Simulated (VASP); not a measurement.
# MgO (P6_3/mmc) in VASP: a series of runs

Aim: see how the results for MgO move with the level of theory and the settings. Levels: LDA, PBE. Tasks: single point.

Everything below comes from runs of VASP 6.6.1. Logs are shortened: lines on timing, memory, paths and dates and some standing lists are left out, and cuts for length are marked.

### Step 1. The cell of the first run

It takes space group P6_3/mmc (No. 194, hexagonal). The conventional cell has a = 3.484 Å, b = 3.484 Å, c = 4.185 Å, α = 90.00°, β = 90.00°, γ = 120.00°. Mg (site symmetry -6m2) has 5 O at 2.01 to 2.09 Å within 2.7 Å. O (site symmetry -6m2) has 5 Mg at 2.01 to 2.09 Å within 2.7 Å.

### Step 2. Single point, LDA

INCAR

```
PREC = Accurate
ENCUT = 520
EDIFF = 1E-6
ISMEAR = 0
SIGMA = 0.01
LREAL = F
LASPH = T
NELM = 100
ALGO = Normal
ISIF = 2
LWAVE = F
LCHARG = F
NBANDS = 16
```

KPOINTS

```
regular mesh
0
Gamma
  6 6 4
```

POSCAR

```
MgO
1.0
    3.4840197850      0.0000000000      0.0000000000
   -1.7420098925      3.0172496411      0.0000000000
    0.0000000000      0.0000000000      4.1853204440
Mg O
2 2
Direct
    0.3333333333      0.6666666667      0.2500000000
    0.6666666667      0.3333333333      0.7500000000
    0.6666666667      0.3333333333      0.2500000000
    0.3333333333      0.6666666667      0.7500000000
```

Potentials or basis: VASP PAW LDA potentials, release 64 (Mg, O).

On the command line:

```console
> cat potpaw_LDA.64/Mg/POTCAR potpaw_LDA.64/O/POTCAR > POTCAR
> mpirun -np 1 vasp_std > vasp.out
```

OUTCAR:

```text
PREC = Accurate
   ENCUT = 520
   EDIFF = 1E-6
   ISMEAR = 0
   LREAL = F
   LASPH = T
   NELM = 100
   ISIF = 2

 ion  position               nearest neighbor table
   1  0.333  0.667  0.250-   3 2.01   3 2.01   3 2.01   4 2.09   4 2.09   2 2.90   2 2.90   2 2.90
                             2 2.90   2 2.90   2 2.90
   2  0.667  0.333  0.750-   4 2.01   4 2.01   4 2.01   3 2.09   3 2.09   1 2.90   1 2.90   1 2.90
                             1 2.90   1 2.90   1 2.90
   3  0.667  0.333  0.250-   1 2.01   1 2.01   1 2.01   2 2.09   2 2.09
   4  0.333  0.667  0.750-   2 2.01   2 2.01   2 2.01   1 2.09   1 2.09

  LATTYP: Found a hexagonal cell.
 ALAT       =     3.4840197850
 C/A-ratio  =     1.2012906649

  Lattice vectors:

 A1 = (   3.4840197850,   0.0000000000,   0.0000000000)
 A2 = (  -1.7420098925,   3.0172496411,   0.0000000000)
 A3 = (   0.0000000000,   0.0000000000,   4.1853204440)

Analysis of symmetry for initial positions (statically):
=====================================================================
 Subroutine PRICEL returns:
 Original cell was already a primitive cell.

 Routine SETGRP: Setting up the symmetry group for a
 hexagonal supercell.

 Subroutine GETGRP returns: Found 24 space group operations
 (whereof 12 operations were pure point group operations)
 out of a pool of 24 trial point group operations.

The static configuration has the point symmetry D_3d.
 The point group associated with its full space group is D_6h.

Analysis of symmetry for dynamics (positions and initial velocities):
=====================================================================
 Subroutine PRICEL returns:
 Original cell was already a primitive cell.

 Routine SETGRP: Setting up the symmetry group for a
 hexagonal supercell.

 Subroutine GETGRP returns: Found 24 space group operations
 (whereof 12 operations were pure point group operations)
 out of a pool of 24 trial point group operations.

The dynamic configuration has the point symmetry D_3d.
 The point group associated with its full space group is D_6h.

 Subroutine INISYM returns: Found 24 space group operations
 (whereof 12 operations are pure point group operations),
 and found     1 'primitive' translations

----------------------------------------------------------------------------------------

                                     Primitive cell

  volume of cell :      43.9967

  direct lattice vectors                    reciprocal lattice vectors
     3.484019785  0.000000000  0.000000000     0.287024776  0.165713832  0.000000000
    -1.742009893  3.017249641  0.000000000     0.000000000  0.331427664  0.000000000
     0.000000000  0.000000000  4.185320444     0.000000000  0.000000000  0.238930331

  length of vectors
     3.484019785  3.484019785  4.185320444     0.331427664  0.331427664  0.238930331

  position of ions in fractional coordinates (direct lattice)
     0.333333333  0.666666667  0.250000000
     0.666666667  0.333333333  0.750000000
     0.666666667  0.333333333  0.250000000
     0.333333333  0.666666667  0.750000000

  ion indices of the primitive-cell ions
   primitive index   ion index
                 1           1
                 2           2
                 3           3
                 4           4

----------------------------------------------------------------------------------------

 KPOINTS: regular mesh

Automatic generation of k-mesh.
 Grid dimensions read from file:
 generate k-points for:    6    6    4

 Generating k-lattice:

  Cartesian coordinates                     Fractional coordinates (reciprocal lattice)
     0.047837463  0.027618972  0.000000000     0.166666667  0.000000000  0.000000000
     0.000000000  0.055237944  0.000000000     0.000000000  0.166666667  0.000000000
     0.000000000  0.000000000  0.059732583     0.000000000  0.000000000  0.250000000

  Length of vectors
     0.055237944  0.055237944  0.059732583

  Shift w.r.t. Gamma in fractional coordinates (k-lattice)
     0.000000000  0.000000000  0.000000000

 Subroutine IBZKPT returns following result:
 ===========================================

 Found     21 irreducible k-points:

 Following reciprocal coordinates:
            Coordinates               Weight
  0.000000  0.000000  0.000000      1.000000
  0.166667  0.000000  0.000000      6.000000
  0.333333  0.000000  0.000000      6.000000
  0.500000  0.000000  0.000000      3.000000
  0.166667  0.166667  0.000000      6.000000
  0.333333  0.166667  0.000000     12.000000
[... 13 lines left out ...]
  0.333333  0.166667  0.500000     12.000000
  0.333333  0.333333  0.500000      2.000000
   k-points           NKPTS =     21   k-points in BZ     NKDIM =     21   number of bands    NBANDS=     16
   number of dos      NEDOS =    301   number of ions     NIONS =      4
   total plane-waves  NPLWV =  25088
   dimension x,y,z NGX =    28 NGY =   28 NGZ =   32
   dimension x,y,z NGXF=    56 NGYF=   56 NGZF=   64
   ions per type =               2   2
   NGX,Y,Z   is equivalent  to a cutoff of  13.36, 13.36, 12.71 a.u.
   NGXF,Y,Z  is equivalent  to a cutoff of  26.72, 26.72, 25.42 a.u.
 SYSTEM =  unknown system
   PREC   = accura    normal or accurate (medium, high low for compatibility)
   ISTART =      0    job   : 0-new  1-cont  2-samecut
   ICHARG =      2    charge: 1-file 2-atom 10-const
   ISPIN  =      1    spin polarized calculation?
   LNONCOLLINEAR =      F non collinear calculations
   LSORBIT =      F    spin-orbit coupling
   LASPH  =      T    aspherical Exc in radial PAW
   ENCUT  =  520.0 eV  38.22 Ry    6.18 a.u.   6.48  6.48  7.78*2*pi/ulx,y,z
   NELM   =    100;   NELMIN=  2; NELMDL= -5     # of ELM steps
   EDIFF  = 0.1E-05   stopping-criterion for ELM
   LREAL  =      F    real-space projection
[... 7 lines left out ...]
   TEBEG  =    0.0;   TEEND  =   0.0 temperature during run
   PSTRESS=    0.0 pullay stress
   NELECT =      16.0000    total number of electrons
   NUPDOWN=      -1.0000    fix difference up-down
   EMIN   =  10.00;   EMAX   =-10.00  energy-range for DOS
   EFERMI =   0.00;   METHOD = LEGACY
   ISMEAR =     0;   SIGMA  =   0.01  broadening in eV -4-tet -1-fermi 0-gaus
   EFERMI_NEDOS =   21; number of points for ismear=-14 and -15
   IALGO  =     38    algorithm
   IMIX   =      4    mixing-type and parameters
     AMIX     =   0.40;   BMIX     =  1.00
     AMIX_MAG =   1.60;   BMIX_MAG =  1.00
  volume/ion in A,a.u.               =      11.00        74.23
  Fermi-wavevector in a.u.,A,eV,Ry     =   1.168534  2.208209 18.578366  1.365471
  Thomas-Fermi vector in A             =   2.305019
   LORBIT       =      0    0 simple, 1 ext, 2 COOP (PROOUT), +10 PAW based schemes
   GGA     = CA    functional components
   LHFCALC =     F    Hartree Fock is set to
   AEXX    =    0.0000 exact exchange contribution
   IVDW    =     0    specifies the selected vdW correction
   LEPSILON=     F    determine dielectric tensor
   LRPA    =     F    only Hartree local field effects (RPA)
 non-spin polarized calculation
 Gauss-broadening in eV      SIGMA  =   0.01
  energy-cutoff  :      520.00
  volume of cell :       44.00
 maximum number of plane-waves:      1204
 NGX is ok and might be reduce to    28
   NGX = 13   NGY = 13   NGZ = 15

 number of electron      15.9999998 magnetization

 Free energy of the ion-electron system (eV)
  ---------------------------------------------------
  ext. energy  EPLUGINS =         0.00000000
  ---------------------------------------------------
  free energy    TOTEN  =       -26.49595623 eV

  energy without entropy =      -26.49595623  energy(sigma->0) =      -26.49595623

 E-fermi :   1.7713     XC(G=0): -10.6002

 val. band max:        1.6819009140   @ k =   0.0000   0.0000   0.0000
 cond. band min:       5.0109953246   @ k =   0.0000   0.0000   0.0000
 fundamental gap:      3.3290944107
 Fermi energy:         1.7712581143

 k-point     1 :       0.0000    0.0000    0.0000
  band No.  band energies     occupation
      1     -14.9779      2.00000
      2     -13.5086      2.00000
      3      -2.0310      2.00000
      4      -0.0773      2.00000
      5      -0.0773      2.00000
      6       0.8646      2.00000
[... 8 lines left out ...]
     15      17.0378      0.00000
     16      17.0385      0.00000

 k-point     2 :       0.1667    0.0000    0.0000
  band No.  band energies     occupation
      1     -14.8379      2.00000
      2     -13.5341      2.00000
      3      -1.8137      2.00000
      4      -0.5359      2.00000
      5      -0.2738      2.00000
      6       0.3198      2.00000
[... 8 lines left out ...]
     15      16.0250      0.00000
     16      16.2470      0.00000

 k-point     3 :       0.3333    0.0000    0.0000
  band No.  band energies     occupation
      1     -14.4955      2.00000
      2     -13.6414      2.00000
      3      -1.5135      2.00000
      4      -1.2349      2.00000
      5      -0.5722      2.00000
      6      -0.1631      2.00000
[... 8 lines left out ...]
     15      15.5323      0.00000
     16      16.0927      0.00000

 k-point     4 :       0.5000    0.0000    0.0000
  band No.  band energies     occupation
      1     -14.2410      2.00000
      2     -13.7755      2.00000
      3      -1.9500      2.00000
      4      -0.7346      2.00000
      5      -0.6967      2.00000
      6      -0.3234      2.00000
[... 8 lines left out ...]
     15      16.0981      0.00000
     16      16.1964      0.00000
[... 267 lines left out ...]
 k-point    19 :       0.1667    0.1667    0.5000
  band No.  band energies     occupation
      1     -14.0616      2.00000
      2     -14.0616      2.00000
      3      -1.7625      2.00000
      4      -1.7625      2.00000
      5       0.0108      2.00000
      6       0.0108      2.00000
[... 8 lines left out ...]
     15      16.9877      0.00000
     16      16.9877      0.00000

 k-point    20 :       0.3333    0.1667    0.5000
  band No.  band energies     occupation
      1     -13.9430      2.00000
      2     -13.9430      2.00000
      3      -2.0982      2.00000
      4      -2.0982      2.00000
      5      -0.3638      2.00000
      6      -0.3638      2.00000
[... 8 lines left out ...]
     15      17.4625      0.00000
     16      17.4625      0.00000

 k-point    21 :       0.3333    0.3333    0.5000
  band No.  band energies     occupation
      1     -13.9035      2.00000
      2     -13.9035      2.00000
      3      -1.9824      2.00000
      4      -1.9824      2.00000
      5      -0.8562      2.00000
      6      -0.8562      2.00000
[... 8 lines left out ...]
     15      18.9559      0.00000
     16      18.9559      0.00000

------------------------ aborting loop because EDIFF is reached ----------------------------------------

  FORCE on cell =-STRESS in cart. coord.  units (eV):
  Direction    XX          YY          ZZ          XY          YZ          ZX
  --------------------------------------------------------------------------------------
  -------------------------------------------------------------------------------------
  Total       -1.5521324     -1.5521324     -1.6781407      0.0000000     -0.0000000      0.0000000
  in kB      -56.5221649    -56.5221649    -61.1108566      0.0000000     -0.0000000      0.0000000
  external PRESSURE =     -58.0517288 kB  Pullay stress =       0.0000000 kB

 VOLUME and BASIS-vectors are now :
 -----------------------------------------------------------------------------
  energy-cutoff  :      520.00
  volume of cell :       44.00
      direct lattice vectors                 reciprocal lattice vectors
     3.484019785  0.000000000  0.000000000     0.287024776  0.165713832  0.000000000
    -1.742009893  3.017249641  0.000000000     0.000000000  0.331427664  0.000000000
     0.000000000  0.000000000  4.185320444     0.000000000  0.000000000  0.238930331

 POSITION                                       TOTAL-FORCE (eV/Angst)
 -----------------------------------------------------------------------------------
     -0.00000      2.01150      1.04633        -0.000000      0.000000      0.000000
      1.74201      1.00575      3.13899        -0.000000     -0.000000      0.000000
      1.74201      1.00575      1.04633         0.000000      0.000000      0.000000
     -0.00000      2.01150      3.13899         0.000000     -0.000000      0.000000
 -----------------------------------------------------------------------------------
    total drift:                                0.000000     -0.000000      0.000000

  FREE ENERGIE OF THE ION-ELECTRON SYSTEM (eV)
  ---------------------------------------------------
  free  energy   TOTEN  =       -26.4959562286 eV

  energy  without entropy=      -26.4959562286  energy(sigma->0) =      -26.49595623
```

It took 19 s on 1 thread of AMD EPYC 7R13 (Zen 3), shared host; peak memory 0.11 GiB.

What came out:

```yaml
Free_energy: -26.4960 eV
Pressure: -5.8 GPa
Band_gap_on_the_k_mesh: 3.33 eV, direct
```

Stress tensor (GPa, compression positive):
```
-5.65  0.00  0.00
 0.00 -5.65  0.00
 0.00  0.00 -6.11
```

### Step 3. Single point, PBE

INCAR

```
ALGO = Normal ; EDIFF = 1E-6
ENCUT = 520 ; GGA = PE
ISIF = 2 ; ISMEAR = -1
LASPH = True ; LCHARG = True
LELF = True ; LREAL = False
LVHAR = True ; LWAVE = False
NBANDS = 16 ; NELM = 80
PREC = Accurate ; SIGMA = 0.5
```

KPOINTS

```
k-points
0
Gamma
  6 6 4
```

POSCAR is that of step 2.

Potentials or basis: VASP PAW PBE potentials, release 64 (Mg, O).

On the command line:

```console
> cat potpaw_PBE.64/Mg/POTCAR potpaw_PBE.64/O/POTCAR > POTCAR
> mpirun -np 1 vasp_std > vasp.out
```

Wall time 22 s (1 thread of AMD EPYC 7R13 (Zen 3), shared host); peak memory 0.13 GiB.

Results (log left out):

```
Free energy            : -23.6641 eV
Pressure               : 4.1 GPa
Band gap on the k mesh : 3.44 eV, direct
```

Stress tensor (GPa, compression positive):
```
3.98 0.00 0.00
0.00 3.98 0.00
0.00 0.00 4.41
```

Levels at points of the mesh, in eV from the valence-band top:
```csv
k point,band 4,band 5,band 6,band 7,band 8,band 9,band 10,band 11,band 12,band 13
"(0.00, 0.00, 0.00)",-1.73,-1.73,-0.81,-0.81,0.00,3.44,9.48,12.24,12.56,12.56
"(0.50, 0.00, 0.00)",-2.37,-2.34,-1.97,-1.30,-0.53,7.00,9.08,9.85,12.12,12.99
"(0.00, 0.00, 0.50)",-2.43,-1.29,-1.29,-1.29,-1.29,6.47,6.47,12.92,12.92,12.92
"(0.50, 0.00, 0.50)",-3.88,-1.54,-1.54,-0.82,-0.82,7.33,7.33,11.97,11.97,14.11
```

(Continued in part 2 of 2.)
